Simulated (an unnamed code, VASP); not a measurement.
## Cross-check of TiTe2 between VASP and the unnamed code

One calculation is typed for both programs; each brings its own data sets. How far apart do they land? The cell is taken from a series of runs on this material, whose earlier steps may have relaxed, scaled, displaced or heated it; both programs get it as it stands.

Method: plane waves, with VASP 6.6.1 beside it; PBE, in the unnamed code.

## (1) The starting structure

The cell holds 3 atoms: 1 Ti and 2 Te. Its edges and angles: a = 3.716 Å, b = 3.745 Å, c = 30.424 Å, α = 90.0°, β = 90.0°, γ = 119.8°. Vacuum lies along c.

As a file:

```xyz
3
Lattice="3.7164 0.0000 0.0000 -1.8582 3.2510 0.0000 0.0000 0.0000 30.4240" Properties=species:S:1:pos:R:3
Ti    0.0000    0.0000   10.0000
Te    0.0000    2.1620   11.7503
Te    1.8582    1.0890    8.2497
```

## (2) VASP: zone-centre phonons, PBE, pair 1

Second derivatives magnify differences that forces hide, and they need a tight electronic threshold.

Lines of VASP's logs that name or quote its potential files are left out.

INCAR reads:

```
SYSTEM = TiTe2
PREC = Accurate
ENCUT = 500
EDIFF = 1E-08
NELM = 120
ISMEAR = 1
SIGMA = 0.2
LREAL = .FALSE.
ALGO = Normal
GGA = PE
NBANDS = 18
LASPH = .TRUE.
LORBIT = 11
LWAVE = .FALSE.
LCHARG = .FALSE.
ISIF = 2
LDIPOL = .TRUE.
IDIPOL = 3
DIPOL = 0.5 0.5 0.329
LVHAR = .TRUE.
IBRION = 8
GGA_COMPAT = .FALSE.
NELMDL = -8
KPAR = 2
```

POSCAR reads:

```
TiTe2
1.0
    3.7164480252      0.0000000000      0.0000000000
   -1.8582240126      3.2510488906      0.0000000000
    0.0000000000      0.0000000000     30.4240000000
Ti Te
1 2
Direct
    0.0000000000      0.0000000000      0.3286878780
    0.3325119943      0.6650239886      0.3862195730
    0.6674880057      0.3349760114      0.2711561830
```

KPOINTS reads:

```
Automatic mesh
0
Gamma
12 12 1
0 0 0
```

The projector-augmented-wave data sets are Ti_sv and Te (PBE family, release 64).

Started as:

```sh
> mpirun -np 2 vasp_std
```

Numbers of over 12 decimals in the logs are rounded to 6 here.

The program printed:

```text
[banner, memory and clock lines left out]
running    2 mpi-ranks, on    1 nodes
 distrk:  each k-point on    1 cores,    2 groups
 distr:  one band on    1 cores,    1 groups

 POSCAR found type information on POSCAR TiTe
 POSCAR found :  2 types and       3 ions
 LDA part: xc-table for (Slater+PW92), standard interpolation
 POSCAR, INCAR and KPOINTS ok, starting setup
 FFT: planning ... GRIDC
 FFT: planning ... GRID_SOFT
 FFT: planning ... GRID
 WAVECAR not read
 entering main loop
       N       E                     dE             d eps       ncg     rms          rms(c)
DAV:   1     0.149152780731E+03    0.14915E+03   -0.99559E+03  1900   0.942E+02
DAV:   2     0.123759904787E+01   -0.14792E+03   -0.14481E+03  2068   0.221E+02
DAV:   3    -0.172976689724E+02   -0.18535E+02   -0.18431E+02  2826   0.713E+01
DAV:   4    -0.183844370409E+02   -0.10868E+01   -0.10821E+01  2136   0.170E+01
DAV:   5    -0.184965254412E+02   -0.11209E+00   -0.11204E+00  2442   0.424E+00
DAV:   6    -0.184975022608E+02   -0.97682E-03   -0.97673E-03  2182   0.521E-01
DAV:   7    -0.184975308940E+02   -0.28633E-04   -0.28633E-04  2458   0.802E-02
DAV:   8    -0.184975311234E+02   -0.22948E-06   -0.22950E-06  2172   0.805E-03    0.120E+01
DAV:   9    -0.185671053797E+02   -0.69574E-01   -0.38906E+01  1818   0.398E+01    0.159E+01
DAV:  10    -0.166756909654E+02    0.18914E+01   -0.42524E+01  1950   0.377E+01    0.635E+00
DAV:  11    -0.162754880652E+02    0.40020E+00   -0.14237E+00  1726   0.835E+00    0.268E+00
DAV:  12    -0.162014101781E+02    0.74078E-01   -0.96948E-01  2128   0.642E+00    0.152E+00
DAV:  13    -0.161928027235E+02    0.86075E-02   -0.26634E-01  1910   0.396E+00    0.848E-01
DAV:  14    -0.161858616163E+02    0.69411E-02   -0.66051E-02  1736   0.194E+00    0.293E-01
[...]
DAV:  26    -0.161853526117E+02   -0.32432E-05   -0.18187E-07  1920   0.233E-03    0.130E-03
DAV:  27    -0.161853545199E+02   -0.19082E-05   -0.30685E-08  1490   0.619E-04    0.876E-04
DAV:  28    -0.161853549593E+02   -0.43942E-06   -0.29836E-09  1524   0.298E-04    0.474E-04
DAV:  29    -0.161853553630E+02   -0.40373E-06   -0.55727E-09  1464   0.401E-04    0.197E-04
DAV:  30    -0.161853554810E+02   -0.11798E-06   -0.81976E-10  1378   0.208E-04    0.173E-04
DAV:  31    -0.161853554932E+02   -0.12223E-07    0.58124E-10  1054   0.722E-05    0.608E-05
DAV:  32    -0.161853555156E+02   -0.22408E-07    0.51555E-10  1156   0.448E-05    0.223E-05
DAV:  33    -0.161853555185E+02   -0.28449E-08    0.66791E-10   990   0.380E-05
   1 F= -.16185356E+02 E0= -.16186694E+02  d E =0.401513E-02
 Linear response reoptimize wavefunctions to high precision
DAV:   1    -0.161853555215E+02   -0.30627E-08    0.67591E-10  1160   0.207E-05
DAV:   2    -0.161853555215E+02    0.47294E-10    0.69915E-10  1002   0.782E-06
 Linear response DOF=           6
 Linear response progress:
  Degree of freedom:   1/  6
       N       E                     dE             d eps       ncg     rms          rms(c)
RMM:   1    -0.745893225827E+00   -0.74589E+00    0.10662E+01  1571   0.135E+02
RMM:   2    -0.701923818881E+00    0.43969E-01   -0.43635E-01  2657   0.507E+00    0.204E-01
RMM:   3    -0.699251524052E+00    0.26723E-02   -0.22800E-02  3054   0.108E+00    0.105E-01
RMM:   4    -0.699603827972E+00   -0.35230E-03   -0.15878E-02  3592   0.488E-01    0.383E-02
RMM:   5    -0.700785034619E+00   -0.11812E-02   -0.10676E-03  3734   0.163E-01    0.222E-02
RMM:   6    -0.701554231304E+00   -0.76920E-03   -0.28193E-04  3460   0.787E-02    0.185E-02
RMM:   7    -0.701676628156E+00   -0.12240E-03   -0.56166E-05  3450   0.417E-02    0.367E-03
RMM:   8    -0.701570162575E+00    0.10647E-03   -0.17209E-05  3943   0.194E-02    0.128E-03
RMM:   9    -0.701590622472E+00   -0.20460E-04   -0.40430E-06  3947   0.918E-03    0.555E-04
RMM:  10    -0.701599484591E+00   -0.88621E-05   -0.11264E-06  4091   0.471E-03    0.279E-04
RMM:  11    -0.701611741448E+00   -0.12257E-04   -0.13906E-07  3865   0.286E-03    0.126E-04
[...]
RMM:   8    -0.702955233082E+00    0.15284E-03   -0.26484E-05  4041   0.219E-02    0.163E-03
RMM:   9    -0.702975922809E+00   -0.20690E-04   -0.97683E-06  4066   0.104E-02    0.859E-04
RMM:  10    -0.702992343948E+00   -0.16421E-04   -0.66372E-06  4174   0.549E-03    0.424E-04
RMM:  11    -0.703005674930E+00   -0.13331E-04   -0.45788E-06  3959   0.324E-03    0.185E-04
RMM:  12    -0.703007012271E+00   -0.13373E-05   -0.37682E-06  4163   0.197E-03    0.136E-04
RMM:  13    -0.703004174135E+00    0.28381E-05   -0.32634E-06  4091   0.129E-03    0.805E-05
RMM:  14    -0.703003940740E+00    0.23339E-06   -0.24969E-06  4216   0.909E-04    0.178E-04
RMM:  15    -0.703002639722E+00    0.13010E-05   -0.22557E-06  3947   0.686E-04    0.171E-04
RMM:  16    -0.703003021328E+00   -0.38161E-06   -0.18671E-06  4126   0.527E-04    0.175E-04
RMM:  17    -0.703003050139E+00   -0.28811E-07   -0.16045E-06  4218   0.426E-04    0.181E-04
 first order change of Fermi-energy   0.60013E-02
 force on displaced ion       1 direction 2 :  -0.000  -3.859   0.130
 Linear response progress:
  Degree of freedom:   3/  6
       N       E                     dE             d eps       ncg     rms          rms(c)
RMM:   1    -0.743168153837E+00   -0.74317E+00    0.22549E+01  1564   0.140E+02
[...]
RMM:  14    -0.711371791108E+00   -0.37769E-05   -0.15587E-05  3522   0.655E-03    0.334E-04
[...]
RMM:  21    -0.711360644271E+00    0.30260E-06   -0.54145E-06  3515   0.257E-03    0.241E-04
RMM:  22    -0.711360782152E+00   -0.13788E-06   -0.46506E-06  3598   0.234E-03    0.335E-04
RMM:  23    -0.711360670656E+00    0.11150E-06   -0.42785E-06  3438   0.221E-03    0.275E-04
RMM:  24    -0.711360728435E+00   -0.57779E-07   -0.36457E-06  3429   0.202E-03    0.216E-04
RMM:  25    -0.711360809191E+00   -0.80756E-07   -0.33141E-06  3704   0.178E-03    0.253E-04
RMM:  26    -0.711360858381E+00   -0.49189E-07   -0.28273E-06  3614   0.163E-03    0.275E-04
RMM:  27    -0.711360912592E+00   -0.54211E-07   -0.26423E-06  3780   0.150E-03    0.289E-04
RMM:  28    -0.711361033232E+00   -0.12064E-06   -0.22182E-06  3860   0.142E-03    0.260E-04
 first order change of Fermi-energy   0.79213E-01
 force on displaced ion       1 direction 3 :   0.000   0.095 -26.743
 Linear response progress:
  Degree of freedom:   4/  6
       N       E                     dE             d eps       ncg     rms          rms(c)
RMM:   1    -0.419281483958E-01   -0.41928E-01    0.13809E-02  6391   0.106E+00
RMM:   2    -0.406373149869E-01    0.12908E-02   -0.39707E-03  5511   0.333E-01    0.723E-02
RMM:   3    -0.408146146347E-01   -0.17730E-03   -0.71797E-04  6164   0.124E-01    0.394E-02
RMM:   4    -0.408879280894E-01   -0.73313E-04   -0.14559E-04  6708   0.505E-02    0.306E-02
RMM:   5    -0.410195573105E-01   -0.13163E-03   -0.40643E-05  5944   0.339E-02    0.443E-03
RMM:   6    -0.410144193814E-01    0.51379E-05   -0.11714E-05  6252   0.151E-02    0.399E-03
RMM:   7    -0.410119066923E-01    0.25127E-05   -0.29140E-06  6248   0.799E-03    0.199E-03
RMM:   8    -0.410097504283E-01    0.21563E-05   -0.83654E-07  6553   0.397E-03    0.433E-04
RMM:   9    -0.410099717703E-01   -0.22134E-06   -0.27138E-06  7017   0.187E-03    0.209E-04
RMM:  10    -0.410100419641E-01   -0.70194E-07    0.95920E-07  7137   0.859E-04    0.967E-05
RMM:  11    -0.410100765668E-01   -0.34603E-07   -0.66418E-07  7120   0.450E-04    0.491E-05
RMM:  12    -0.410100490995E-01    0.27467E-07    0.58013E-07  7094   0.243E-04    0.164E-05
RMM:  13    -0.410100482563E-01    0.84327E-09   -0.16615E-07  7233   0.135E-04    0.123E-05
RMM:  14    -0.410100548242E-01   -0.65679E-08    0.21797E-07  7035   0.804E-05    0.319E-06
RMM:  15    -0.410100548822E-01   -0.58018E-10    0.41421E-08  7190   0.498E-05    0.180E-06
 first order change of Fermi-energy  -0.79116E-03
 force on displaced ion       2 direction 1 :  -2.931  -0.001   0.001
 Linear response progress:
  Degree of freedom:   5/  6
       N       E                     dE             d eps       ncg     rms          rms(c)
RMM:   1    -0.423530910022E-01   -0.42353E-01    0.12771E-02  3710   0.107E+00
RMM:   2    -0.408982892464E-01    0.14548E-02   -0.40323E-03  3220   0.332E-01    0.696E-02
RMM:   3    -0.410747458548E-01   -0.17646E-03   -0.71456E-04  3574   0.124E-01    0.382E-02
RMM:   4    -0.411517532481E-01   -0.77007E-04   -0.14087E-04  3879   0.515E-02    0.296E-02
RMM:   5    -0.412712522786E-01   -0.11950E-03   -0.37607E-05  3237   0.362E-02    0.125E-02
RMM:   6    -0.412791433192E-01   -0.78910E-05   -0.12504E-05  3334   0.250E-02    0.476E-03
RMM:   7    -0.412758245330E-01    0.33188E-05   -0.43725E-06  3875   0.104E-02    0.239E-03
RMM:   8    -0.412732320608E-01    0.25925E-05   -0.43044E-07  3967   0.433E-03    0.391E-04
RMM:   9    -0.412728347160E-01    0.39734E-06   -0.17237E-06  4154   0.189E-03    0.268E-04
RMM:  10    -0.412730231793E-01   -0.18846E-06    0.48964E-07  4085   0.908E-04    0.117E-04
RMM:  11    -0.412731212205E-01   -0.98041E-07   -0.41494E-07  4129   0.497E-04    0.480E-05
RMM:  12    -0.412730882562E-01    0.32964E-07    0.19129E-07  4136   0.273E-04    0.198E-05
RMM:  13    -0.412730881525E-01    0.10372E-09   -0.18144E-07  4200   0.158E-04    0.106E-05
RMM:  14    -0.412730969827E-01   -0.88302E-08    0.75670E-08  4170   0.952E-05    0.536E-06
 first order change of Fermi-energy  -0.18008E-02
 force on displaced ion       2 direction 2 :  -0.000  -2.958   0.063
 Linear response progress:
  Degree of freedom:   6/  6
       N       E                     dE             d eps       ncg     rms          rms(c)
RMM:   1    -0.109073041615E+00   -0.10907E+00   -0.75890E-02  3305   0.224E+00
RMM:   2    -0.806961672863E-01    0.28377E-01   -0.24902E-02  3258   0.567E-01    0.276E-01
RMM:   3    -0.759061077333E-01    0.47901E-02   -0.16979E-02  3187   0.471E-01    0.168E-01
RMM:   4    -0.743786757496E-01    0.15274E-02   -0.20229E-03  3032   0.284E-01    0.840E-02
RMM:   5    -0.743310003618E-01    0.47675E-04   -0.52880E-04  3088   0.159E-01    0.619E-02
RMM:   6    -0.743880771344E-01   -0.57077E-04   -0.18203E-04  3328   0.825E-02    0.390E-02
RMM:   7    -0.745140425161E-01   -0.12597E-03   -0.65794E-05  3709   0.430E-02    0.116E-02
RMM:   8    -0.745828924321E-01   -0.68850E-04   -0.17339E-05  3804   0.212E-02    0.396E-03
RMM:   9    -0.746477727223E-01   -0.64880E-04   -0.66735E-06  3674   0.114E-02    0.134E-03
RMM:  10    -0.746677323063E-01   -0.19960E-04   -0.35337E-06  3886   0.565E-03    0.138E-03
RMM:  11    -0.746850724966E-01   -0.17340E-04   -0.28215E-06  3623   0.308E-03    0.793E-04
RMM:  12    -0.746985627574E-01   -0.13490E-04   -0.24032E-06  3437   0.239E-03    0.283E-04
RMM:  13    -0.747070070387E-01   -0.84443E-05   -0.18946E-06  3534   0.144E-03    0.226E-04
RMM:  14    -0.747089846275E-01   -0.19776E-05   -0.14184E-06  3532   0.112E-03    0.102E-04
[...]
RMM:  20    -0.747051382409E-01    0.11042E-06   -0.10774E-07  3909   0.640E-05    0.945E-06
RMM:  21    -0.747051235963E-01    0.14645E-07   -0.47124E-08  3948   0.432E-05    0.569E-06
RMM:  22    -0.747051586387E-01   -0.35042E-07   -0.12744E-07  3951   0.328E-05    0.270E-06
RMM:  23    -0.747051919739E-01   -0.33335E-07   -0.33366E-08  3921   0.260E-05    0.133E-06
RMM:  24    -0.747052460285E-01   -0.54055E-07   -0.10594E-07  3861   0.229E-05    0.784E-07
RMM:  25    -0.747052898194E-01   -0.43791E-07   -0.29579E-08  3690   0.212E-05    0.871E-07
RMM:  26    -0.747053257034E-01   -0.35884E-07   -0.11528E-07  3252   0.201E-05    0.736E-07
RMM:  27    -0.747053355810E-01   -0.98776E-08    0.48461E-08  2935   0.192E-05    0.403E-07
 first order change of Fermi-energy   0.36307E+00
 force on displaced ion       2 direction 3 :  -0.000   0.082  -2.777
 Linear response finished
```

Parts of OUTCAR (step 2):

```text
ion  position               nearest neighbor table
   1  0.000  0.000  0.329-   3 2.78   3 2.78   2 2.78   2 2.78   3 2.78   2 2.78
   2  0.333  0.665  0.386-   1 2.78   1 2.78   1 2.78
   3  0.667  0.335  0.271-   1 2.78   1 2.78   1 2.78

  LATTYP: Found a base centered orthorhombic cell.
 ALAT       =     3.7164480252
 B/A-ratio  =     1.7495462703
 C/A-ratio  =     8.1863111750

 Subroutine GETGRP returns: Found  4 space group operations
 (whereof  2 operations were pure point group operations)

The static configuration has the point symmetry C_1h.
 The point group associated with its full space group is C_2h.

 Found     43 irreducible k-points:

   k-points           NKPTS =     43   k-points in BZ     NKDIM =     43   number of bands    NBANDS=     18

   dimension x,y,z NGX =    28 NGY =   28 NGZ =  224
   dimension x,y,z NGXF=    56 NGYF=   56 NGZF=  448

   ENCUT  =  500.0 eV  36.75 Ry    6.06 a.u.   6.78  6.83 55.47*2*pi/ulx,y,z

   NELECT =      24.0000    total number of electrons

 k-points in reciprocal lattice and weights: Automatic mesh
   0.00000000  0.00000000  0.00000000       0.007
   0.08333333  0.00000000  0.00000000       0.028
   0.16666667  0.00000000  0.00000000       0.028
   0.25000000  0.00000000  0.00000000       0.028
   0.33333333 -0.00000000  0.00000000       0.028
   0.41666667  0.00000000  0.00000000       0.028
   0.50000000  0.00000000  0.00000000       0.014
   0.00000000  0.08333333  0.00000000       0.014
   0.08333333  0.08333333  0.00000000       0.028
[...]
0.16666667  0.41666667  0.00000000       0.014
   0.00000000  0.50000000  0.00000000       0.007

 dipolmoment           0.000000      0.000000     -0.000000 electrons x Angstroem

 average (electrostatic) potential at core
       1 -83.8668       2 -96.3405       3 -96.3405

  Total        0.3327400      0.0806148      0.0194379      0.0000000     -0.0003714      0.0000000
  in kB        1.4502660      0.3513641      0.0847210      0.0000000     -0.0016189      0.0000000
  external PRESSURE =       0.6287837 kB  Pullay stress =       0.0000000 kB

  energy-cutoff  :      500.00
  volume of cell :      367.59
      direct lattice vectors                 reciprocal lattice vectors
     3.716448025  0.000000000  0.000000000     0.269074125  0.153796518  0.000000000
    -1.858224013  3.251048891  0.000000000     0.000000000  0.307593036  0.000000000
     0.000000000  0.000000000 30.424000000     0.000000000  0.000000000  0.032868788

 POSITION                                       TOTAL-FORCE (eV/Angst)
 -----------------------------------------------------------------------------------
      0.00000      0.00000     10.00000         0.000000     -0.000000      0.000000
      0.00000      2.16203     11.75034         0.000000      0.000291      0.009035
      1.85822      1.08902      8.24966         0.000000     -0.000291     -0.009035
 -----------------------------------------------------------------------------------
    total drift:                                0.000000     -0.000000     -0.000039

 Eigenvectors and eigenvalues of the dynamical matrix
 ----------------------------------------------------

   1 f  =   11.838684 THz    74.384643 2PiTHz  394.895978 cm-1    48.960839 meV
             X         Y         Z           dx          dy          dz
      0.000000  0.000000 10.000000    -0.000000   -0.005298    0.987720
      0.000000  2.162026 11.750344    -0.000000    0.001598   -0.110400
      1.858224  1.089023  8.249656     0.000000    0.001598   -0.110400

   2 f  =    4.839006 THz    30.404369 2PiTHz  161.411854 cm-1    20.012510 meV
             X         Y         Z           dx          dy          dz
      0.000000  0.000000 10.000000    -0.000000   -0.917075   -0.006944
      0.000000  2.162026 11.750344     0.000000    0.281848   -0.004976
      1.858224  1.089023  8.249656     0.000000    0.281848   -0.004976

   3 f  =    4.771609 THz    29.980901 2PiTHz  159.163732 cm-1    19.733779 meV
             X         Y         Z           dx          dy          dz
      0.000000  0.000000 10.000000    -0.918113    0.000000    0.000000
      0.000000  2.162026 11.750344     0.280239    0.000000   -0.000000
      1.858224  1.089023  8.249656     0.280239    0.000000    0.000000

   4 f  =    4.035978 THz    25.358799 2PiTHz  134.625741 cm-1    16.691457 meV
             X         Y         Z           dx          dy          dz
      0.000000  0.000000 10.000000     0.000000    0.000000   -0.000000
      0.000000  2.162026 11.750344    -0.000000    0.010957   -0.707022
      1.858224  1.089023  8.249656     0.000000   -0.010957    0.707022

   5 f  =    2.766119 THz    17.380039 2PiTHz   92.267802 cm-1    11.439744 meV
             X         Y         Z           dx          dy          dz
      0.000000  0.000000 10.000000    -0.000000    0.000000    0.000000
      0.000000  2.162026 11.750344    -0.707107   -0.000000   -0.000000
      1.858224  1.089023  8.249656     0.707107    0.000000    0.000000

   6 f  =    2.758274 THz    17.330746 2PiTHz   92.006115 cm-1    11.407299 meV
             X         Y         Z           dx          dy          dz
      0.000000  0.000000 10.000000     0.000000   -0.000000   -0.000000
      0.000000  2.162026 11.750344     0.000000   -0.707022   -0.010957
      1.858224  1.089023  8.249656    -0.000000    0.707022    0.010957

   7 f/i=    0.005962 THz     0.037463 2PiTHz    0.198883 cm-1     0.024658 meV
             X         Y         Z           dx          dy          dz
      0.000000  0.000000 10.000000     0.396318    0.000000    0.000000
      0.000000  2.162026 11.750344     0.649204    0.000000    0.000000
      1.858224  1.089023  8.249656     0.649204    0.000000    0.000000

   8 f/i=    0.006050 THz     0.038010 2PiTHz    0.201790 cm-1     0.025019 meV
             X         Y         Z           dx          dy          dz
      0.000000  0.000000 10.000000    -0.000000    0.398611    0.000063
      0.000000  2.162026 11.750344    -0.000000    0.648502    0.000109
      1.858224  1.089023  8.249656    -0.000000    0.648502    0.000109

   9 f/i=    3.048317 THz    19.153143 2PiTHz  101.680923 cm-1    12.606822 meV
             X         Y         Z           dx          dy          dz
      0.000000  0.000000 10.000000     0.000000   -0.007434    0.156081
      0.000000  2.162026 11.750344     0.000000    0.002160    0.698418
      1.858224  1.089023  8.249656     0.000000    0.002160    0.698418

 ELASTIC MODULI CONTR FROM IONIC RELAXATION (kBar)
 Direction    XX          YY          ZZ          XY          YZ          ZX
 --------------------------------------------------------------------------------
 XX         -66.6839    -46.6086   -116.3150      0.0000     33.4248     -0.0000
 YY         -46.6086    -62.3559   -112.4524      0.0000    -30.7652     -0.0000
 ZZ        -116.3150   -112.4524   -235.4783      0.0000      1.6745     -0.0000
 XY           0.0000      0.0000      0.0000    -14.1013     -0.0000     35.7538
 YZ          33.4248    -30.7652      1.6745     -0.0000   -115.1387      0.0000
 ZX          -0.0000     -0.0000     -0.0000     35.7538      0.0000    -90.6540
 --------------------------------------------------------------------------------

 vacuum level on the upper side and lower side of the slab         2.532         2.532
```

This run has no spin polarisation, so a moment on Ti, if there is one, isn't seen. Energies printed during the response cycles are not total energies of the cell.

## Rerun: the dipole correction in a response run

The input of VASP's phonon run in step 2 combines linear response (IBRION = 8) with the dipole correction (LDIPOL). VASP doesn't warn of that, but in this version the combination can spoil the modes that move atoms along the normal. The modes show it: a free slab can be moved in any direction at no cost, so three of them must be zero, yet only two lie within 10 cm⁻¹ of zero.

The rerun leaves the dipole correction out. Changes to INCAR:

```diff
-LDIPOL = .TRUE.
-IDIPOL = 3
-DIPOL = 0.5 0.5 0.329
-LVHAR = .TRUE.
-KPAR = 2
+KPAR = 8
```

KPAR shares the k points among the ranks. The runs of the test:

| run | LDIPOL |
| --- | --- |
| first run | on |
| rerun | off |
| finite displacements | on |

The modes in cm⁻¹, with imaginary ones negative and each column sorted, so that a row need not be the same vibration throughout:

| no. | first run | rerun | finite displacements |
| --- | --- | --- | --- |
| 1 | -101.7 | -0.3 | -0.1 |
| 2 | -0.2 | -0.2 | 0.0 |
| 3 | -0.2 | 0.0 | 0.0 |
| 4 | 92.0 | 92.0 | 92.1 |
| 5 | 92.3 | 92.3 | 92.2 |
| 6 | 134.6 | 134.6 | 134.6 |
| 7 | 159.2 | 159.1 | 158.7 |
| 8 | 161.4 | 161.2 | 160.8 |
| 9 | 394.9 | 265.0 | 264.9 |

Finite displacements (IBRION = 6) are an independent check, and do work with the dipole correction. Row by row, the rerun and that check differ by at most 0.4 cm⁻¹. The first run was on 2 MPI ranks of Intel Xeon 6975P-C (Granite Rapids), shared host. The new runs used another build of VASP 6.6.1, on 8 MPI ranks of AMD EPYC (Zen 4) in a virtual machine, shared host.

Row by row, the first run and the rerun differ most at no. 1 (-101.7 against -0.3 cm⁻¹) and no. 9 (394.9 against 265.0 cm⁻¹). The new values replace the first ones. The other numbers above are still those of the first settings.

(Part 1 of 2 ends here.)

[Lines on the potential files, build, host, timing and source positions are cut from VASP's logs without a mark.]

[Logs are printed without paths, hosts, clocks, repeated set-up lines and the standing remarks that a program may print on its own settings, such as how far it seeks lower states.]

[Hosts, paths, dates, database ids (printed as entryN), source tags and the programs' standing remarks are cut or masked in the printed files.]

[VASP runs that did not converge can be left out without a line of their own.]
